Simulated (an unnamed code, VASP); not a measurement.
# TiTe2: VASP beside the unnamed code, part 3 of 3

One calculation is typed for both programs; each brings its own data sets. How far apart do they land? The cell is taken from a series of runs on this material, whose earlier steps may have relaxed, scaled, displaced or heated it; both programs get it as it stands.

VASP 6.6.1 and the unnamed code.

So far: The starting structure; the unnamed code: zone-centre phonons, PBE, pair 1; VASP: zone-centre phonons, PBE, pair 1; Comparison.

### Step 5. VASP: zone-centre phonons, PBE, pair 2

Level of this step: PBE, no spin polarisation; plane waves and PAW (Ti_sv, Te) (VASP).

Second derivatives magnify differences that forces hide, and they need a tight electronic threshold.

INCAR

```
SYSTEM = TiTe2
PREC = Accurate
ENCUT = 500
EDIFF = 1E-08
NELM = 120
ISMEAR = 0
SIGMA = 0.01
LREAL = .FALSE.
ALGO = Normal
GGA = PE
NBANDS = 18
LASPH = .TRUE.
LORBIT = 11
LWAVE = .FALSE.
LCHARG = .FALSE.
ISIF = 2
LDIPOL = .TRUE.
IDIPOL = 3
DIPOL = 0.5 0.5 0.323
LVHAR = .TRUE.
IBRION = 8
GGA_COMPAT = .FALSE.
NELMDL = -8
KPAR = 2
```

POSCAR

```
TiTe2
1.0
    3.7478685862      0.0000000000      0.0000000000
   -1.8739342931      3.1808344175      0.0000000000
    0.0000000000      0.0000000000     31.0000000000
Ti Te
1 2
Direct
    0.3314435065      0.6628870129      0.3225806452
    0.6676115801      0.3352231602      0.3805561986
    0.6676115801      0.3352231602      0.2646050918
```

KPOINTS

```
Automatic mesh
0
Gamma
12 12 1
0 0 0
```

Potentials, in the order of the species: Ti_sv and Te (PBE family, release 64).

Started as:

```
mpirun -np 2 vasp_std
```

Numbers of over 12 decimals in the logs are rounded to 6 here.

Output:

```text
[... set-up lines as in an earlier step ...]
 entering main loop
       N       E                     dE             d eps       ncg     rms          rms(c)
DAV:   1     0.146665743110E+03    0.14667E+03   -0.99084E+03  1908   0.937E+02
DAV:   2     0.111537967891E+01   -0.14555E+03   -0.14331E+03  2116   0.218E+02
DAV:   3    -0.169639499588E+02   -0.18079E+02   -0.18006E+02  2930   0.704E+01
DAV:   4    -0.180395890332E+02   -0.10756E+01   -0.10711E+01  2108   0.167E+01
[...]
DAV:  31    -0.158733038793E+02   -0.56425E-07   -0.71612E-11  1242   0.191E-04    0.628E-05
DAV:  32    -0.158733039066E+02   -0.27311E-07    0.51804E-10  1038   0.838E-05    0.562E-05
DAV:  33    -0.158733039085E+02   -0.19095E-08    0.78150E-10   898   0.468E-05
   1 F= -.15873304E+02 E0= -.15873273E+02  d E =-.616493E-04
 Linear response reoptimize wavefunctions to high precision
DAV:   1    -0.158733039109E+02   -0.24124E-08    0.78632E-10  1064   0.389E-05
DAV:   2    -0.158733039109E+02    0.90949E-11    0.82144E-10   894   0.142E-05
 Linear response DOF=           6
 Linear response progress:
[...]
RMM:  14    -0.410684260329E-01   -0.30182E-07   -0.20502E-07  4178   0.102E-04    0.715E-06
RMM:  15    -0.410684290377E-01   -0.30049E-08    0.10387E-07  4005   0.582E-05    0.383E-06
RMM:  16    -0.410684196586E-01    0.93791E-08   -0.90797E-08  4153   0.321E-05    0.266E-06
 first order change of Fermi-energy   0.32953E+00
 force on displaced ion       2 direction 2 :   0.000  -1.386   0.204
 Linear response progress:
  Degree of freedom:   6/  6
       N       E                     dE             d eps       ncg     rms          rms(c)
RMM:   1    -0.111768587593E+00   -0.11177E+00   -0.88540E-02  3335   0.223E+00
RMM:   2    -0.809026600478E-01    0.30866E-01   -0.17965E-02  3311   0.559E-01    0.271E-01
RMM:   3    -0.775512845053E-01    0.33514E-02   -0.17743E-02  3224   0.470E-01    0.213E-01
RMM:   4    -0.749220315774E-01    0.26293E-02   -0.23031E-03  2977   0.290E-01    0.837E-02
[...]
RMM:  20    -0.752553976432E-01    0.25272E-06   -0.66878E-08  3703   0.526E-05    0.655E-06
RMM:  21    -0.752552848833E-01    0.11276E-06   -0.55624E-08  3813   0.317E-05    0.557E-06
RMM:  22    -0.752552805327E-01    0.43506E-08   -0.41412E-08  3870   0.186E-05    0.387E-06
 first order change of Fermi-energy   0.64513E+00
 force on displaced ion       2 direction 3 :   0.000   0.227  -3.562
 Linear response finished
```

From OUTCAR (step 5):

```text
  Total        0.3008338      0.8160864      0.0399773      0.0000000      0.0000000      0.0000000
  in kB        1.3042175      3.5380144      0.1733155      0.0000000      0.0000000      0.0000000
  external PRESSURE =       1.6718492 kB  Pullay stress =       0.0000000 kB

 POSITION                                       TOTAL-FORCE (eV/Angst)
 -----------------------------------------------------------------------------------
      0.00000      2.10853     10.00000         0.000000     -0.001380      0.000000
      1.87393      1.06629     11.79724        -0.000000      0.000690      0.014855
      1.87393      1.06629      8.20276        -0.000000      0.000690     -0.014855
 -----------------------------------------------------------------------------------
    total drift:                               -0.000000     -0.000233     -0.000015

[... 1 part as in an earlier step ...]

[... 1 further part left out ...]
```

### Step 6. The unnamed code: zone-centre phonons, PBE, pair 2

The same cell, functional, mesh and smearing now go to the unnamed code, which takes its cutoff from its data sets.

The cell is taken from a series of runs on this material, whose earlier steps may have relaxed, scaled, displaced or heated it; both programs get it as it stands.

input.yaml

```yaml
crystal:
  lattice:
    - [3.7478685862, 0.0, 0.0]
    - [-1.8739342931, 3.1808344175, 0.0]
    - [0.0, 0.0, 31.0]
  atoms:
    - { symbol: Ti, position: [0.3314435065, 0.6628870129, 0.3225806452] }
    - { symbol: Te, position: [0.6676115801, 0.3352231602, 0.3805561986] }
    - { symbol: Te, position: [0.6676115801, 0.3352231602, 0.2646050918] }
  periodic: [true, true, false]
kpoints:
  mp_grid: { grid: [12, 12, 1] }
hamiltonian:
  xc: pbe
  pseudopotentials: { kind: paw, paw: { folder: soft_1 } }
scf:
  occupations: { method: gaussian, width: 0.01 }
output:
  eigenvalues: true
phonons:
  method: dfpt
```

Started as:

```
dft run input.yaml --threads 4 --pin off --max-ram 16384MiB --backend cpu --events-out ev --progress --plain --runs-dir out
```

Output:

```text
[...]
Crystal: 3 atoms, lattice volume = 369.562 Å³
Basis set: ecut = 420 eV, 7259 PW (Γ), exchange–correlation on 54×54×432 points (8 copies of the dense FFT grid, shifted against one another)
Bands: 27, of which v1, the nominal top of the filled ones, is band 22 counted from 1 (21 counted from 0)
Symmetry: 4 space group operations
[...]
k-point 2: bands = [... 18 lower, -6.5120, -5.8851, -5.6907, -5.6536, -4.5556, -3.0486, -3.0148, -2.8190, ... 1 higher]
  k-point 42: bands = [... 18 lower, -7.8472, -7.3716, -7.2194, -5.9541, -4.6167, -3.4608, -3.3101, -2.8981, ... 1 higher]
[...]
ASR residual: 8.490e-5 → 0.000e0 eV/Å²; symmetrization residual: 5.335e-5 eV/Å²
[...]
ASR residual per site (eV/Å²): 7.75e-5 8.45e-5 8.49e-5
  Γ frequencies (cm⁻¹): 0.00 0.00 0.00 56.39 61.05 128.47 150.11 175.12 261.50
[...]
[key lines of the parts left out:]
SCF converged after 12 iterations
Free energy (F): -16461.537250 eV
Fermi energy:    -5.139551 eV
```

Wall time 2.4 min (4 threads of Arm Neoverse V1, shared host); peak memory 1.8 GiB.

### Step 7. Side by side

What differs besides the data sets and the points named for the pairs above, as far as they apply: the data sets hold 44 valence electrons in the unnamed code (on its PAW soft_1 files) and 24 in VASP. Total energies have different zeros and are not compared.

Both answers:

| quantity | unnamed code | VASP | difference |
| --- | --- | --- | --- |
| frequency 9 of the sorted lists (cm⁻¹) | 261.5 | 388.8 | -127.3 |

That frequency is where the two lists differ most. Here are all the zone-centre modes by rising frequency (cm⁻¹; imaginary ones negative). Three are rigid translations and should lie at zero:

| program | modes |
| --- | --- |
| unnamed code | 0.0, 0.0, 0.0, 56.4, 61.0, 128.5, 150.1, 175.1, 261.5 |
| VASP | -99.8, -0.4, -0.2, 56.3, 60.9, 125.9, 150.1, 175.9, 388.8 |

Not compared: the zone-centre modes one by one (VASP has an acoustic mode far from zero). Our record labels this cell a metal in VASP alone; each run is judged by its own test, so with a small gap or wide smearing the label says little about the levels. Where the cell holds vacuum, a pressure given here is an average over it and none of the material.

### Step 8. What came out

| Quantity | Value |
| --- | --- |
| difference in frequency 9 of the sorted lists (zone-centre phonons, PBE, pair 1) | -128 cm⁻¹ |
| difference in frequency 9 of the sorted lists (zone-centre phonons, PBE, pair 2) | -127 cm⁻¹ |

The difference in frequency 9 of the sorted lists is -128 cm⁻¹ (zone-centre phonons, PBE, pair 1). The data sets hold unlike numbers of valence electrons (44 in the unnamed code and 24 in VASP), so part of the differences may come from the potentials. What causes the difference of the zone-centre phonons, PBE, pair 1 pair stays open here. What causes the difference of the zone-centre phonons, PBE, pair 2 pair stays open here. How closely two codes agree says nothing of how well the functional describes the real material.

### Correction: the dipole correction in a response run

The input of VASP's phonon run in step 5 combines linear response (IBRION = 8) with the dipole correction (LDIPOL). VASP doesn't warn of that, but in this version the combination can spoil the modes that move atoms along the normal. The modes show it: a free slab can be moved in any direction at no cost, so three of them must be zero, yet only two lie within 10 cm⁻¹ of zero.

The rerun leaves the dipole correction out. Changes to INCAR:

```diff
-LDIPOL = .TRUE.
-IDIPOL = 3
-DIPOL = 0.5 0.5 0.323
-LVHAR = .TRUE.
-KPAR = 2
+KPAR = 16
```

KPAR shares the k points among the ranks. Before and after:

| run | LDIPOL |
| --- | --- |
| first run | on |
| rerun | off |
| finite displacements | on |

The modes in cm⁻¹, with imaginary ones negative and each column sorted, so that a row need not be the same vibration throughout:

| no. | first run | rerun | finite displacements | unnamed code, unchanged |
| --- | --- | --- | --- | --- |
| 1 | -99.8 | -0.4 | -4.7 | 0.0 |
| 2 | -0.4 | -0.2 | -3.5 | 0.0 |
| 3 | -0.2 | -0.1 | -0.1 | 0.0 |
| 4 | 56.3 | 56.3 | 56.4 | 56.4 |
| 5 | 60.9 | 60.9 | 61.0 | 61.0 |
| 6 | 125.9 | 125.9 | 137.4 | 128.5 |
| 7 | 150.1 | 150.1 | 153.2 | 150.1 |
| 8 | 175.9 | 175.8 | 164.6 | 175.1 |
| 9 | 388.8 | 261.4 | 261.2 | 261.5 |

Finite displacements (IBRION = 6) are an independent check, and do work with the dipole correction. Row by row, the rerun and that check differ most at no. 6 (125.9 against 137.4 cm⁻¹) and no. 8 (175.8 against 164.6 cm⁻¹). Where the two methods differ, the frequency stays in doubt. The first run was on 2 MPI ranks of AMD EPYC 7R43 (Zen 3), shared host. The new runs used another build of VASP 6.6.1, on 16 MPI ranks of AMD EPYC (Zen 4) in a virtual machine, shared host.

Row by row, the first run and the rerun differ most at no. 1 (-99.8 against -0.4 cm⁻¹) and no. 9 (388.8 against 261.4 cm⁻¹). Row by row, the rerun and the unnamed code differ by at most 2.6 cm⁻¹. These values supersede the first ones. Other numbers and conclusions above still rest on the first settings, and may be off too.

[Lines on the potential files, build, host, timing and source positions are cut from VASP's logs without a mark.]

[Logs are printed without paths, hosts, clocks, repeated set-up lines and the standing remarks that a program may print on its own settings, such as how far it seeks lower states.]

[Hosts, paths, dates, database ids (printed as entryN), source tags and the programs' standing remarks are cut or masked in the printed files.]

[VASP runs that did not converge can be left out without a line of their own.]
